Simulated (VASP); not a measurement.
Input of a VASP 6.6.1 run:

File INCAR:

```
SYSTEM = SiB4N
PREC     = Accurate       ! precision mode
ENCUT    = 600            ! plane-wave cutoff, eV
EDIFF    = 1E-6           ! SCF threshold, eV
ISMEAR   = 0              ! smearing method
SIGMA    = 0.1            ! smearing width, eV
LREAL    = .FALSE.        ! projectors in reciprocal space
LASPH    = .TRUE.         ! aspherical terms in the spheres
NELM     = 80             ! most SCF steps
ALGO     = Normal         ! electronic algorithm
ISIF     = 3              ! what is computed and relaxed
LWAVE    = .FALSE.        ! write WAVECAR
LCHARG   = .FALSE.        ! write CHGCAR
GGA      = PE             ! functional
IBRION   = 2              ! ionic algorithm
NSW      = 90             ! ionic steps
EDIFFG   = -0.04          ! ionic threshold
```

Contents of KPOINTS:

```
Automatic mesh
0
G
  6 6 6
  0 0 0
```

Contents of POSCAR:

```
SiB4N
1.0
    0.0000000000      3.0455592600      3.0455592600
    3.0455592600      0.0000000000      3.0455592600
    3.0455592600      3.0455592600      0.0000000000
Si B N
1 4 1
Direct
    0.0000000000      0.0000000000      0.0000000000
    0.8749721900      0.3750092700      0.3750092700
    0.3750092700      0.3750092700      0.3750092700
    0.3750092700      0.8749721900      0.3750092700
    0.3750092700      0.3750092700      0.8749721900
    0.7500000000      0.7500000000      0.7500000000
```

Potentials or basis: VASP PAW PBE potentials, release 64 (Si, B, N).

Command:

```sh
$ cat potpaw_PBE.64/Si/POTCAR potpaw_PBE.64/B/POTCAR potpaw_PBE.64/N/POTCAR > POTCAR
$ mpirun -np 1 vasp_std > vasp.out
```

**Question.** What does it give for the relaxed volume?

**Answer.** 7.26 Å³/atom.

**Question.** What does it give for the relaxed cell?

**Answer.** a = 3.950 Å, b = 3.950 Å, c = 3.950 Å, α = 60.00°, β = 60.00°, γ = 60.00°.

**Question.** Predict the space group after relaxing (to 0.1 Å).

**Answer.** F-43m (No. 216).

Final structure:
```
Si B N
1.0
     0.00000    2.79315    2.79315
     2.79315    0.00000    2.79315
     2.79315    2.79315    0.00000
Si B N
1 4 1
Direct
  0.00000 0.00000 0.00000
  0.87181 0.37606 0.37606
  0.37606 0.37606 0.37606
  0.37606 0.87181 0.37606
  0.37606 0.37606 0.87181
  0.75000 0.75000 0.75000
```

Caveat: the volume moved by over 15 % at a fixed basis, so the end points are rough; the highest band isn't always empty, so the run may have too few bands.

Run time: the PBE cell relaxation behind this (6 atoms in its input) took 44 s on one MPI rank of Intel Xeon Platinum 8488C (Sapphire Rapids). The host was shared with other jobs, which can slow a run.

A closer look at the VASP input:

There is a warning in the output of the VASP run above:

```
Your highest band is occupied at some k-points! Unless you are
performing a calculation for an insulator or semiconductor, without
unoccupied bands, you have included TOO FEW BANDS!! Please increase
the parameter NBANDS in file INCAR to ensure that the highest band
is unoccupied at all k-points. It is always recommended to include
a few unoccupied bands to accelerate the convergence of
molecular-dynamics runs (even for insulators or semiconductors),
since the presence of unoccupied bands improves wavefunction
prediction and helps to suppress 'band-crossings'.
```

With 14 bands the highest one wasn't always empty. A run without an empty band can't tell whether further states should be occupied, and if they should, its results are off.

So the calculation was run again with this line in the INCAR, and nothing else changed:

```
NBANDS = 20
```

The warning no longer appears.

|  | first run | second run |
| --- | --- | --- |
| relaxed volume per atom (Å³) | 7.26 | 7.27 |
| relaxed length of the first cell vector (Å) | 3.950 | 3.950 |

Here the values hardly move, which could only be known by checking.

Both runs used VASP 6.6.1, the later one in a build with local bug fixes. The second took 47 s on one core of an Intel Xeon Platinum 8375C, on a shared host.
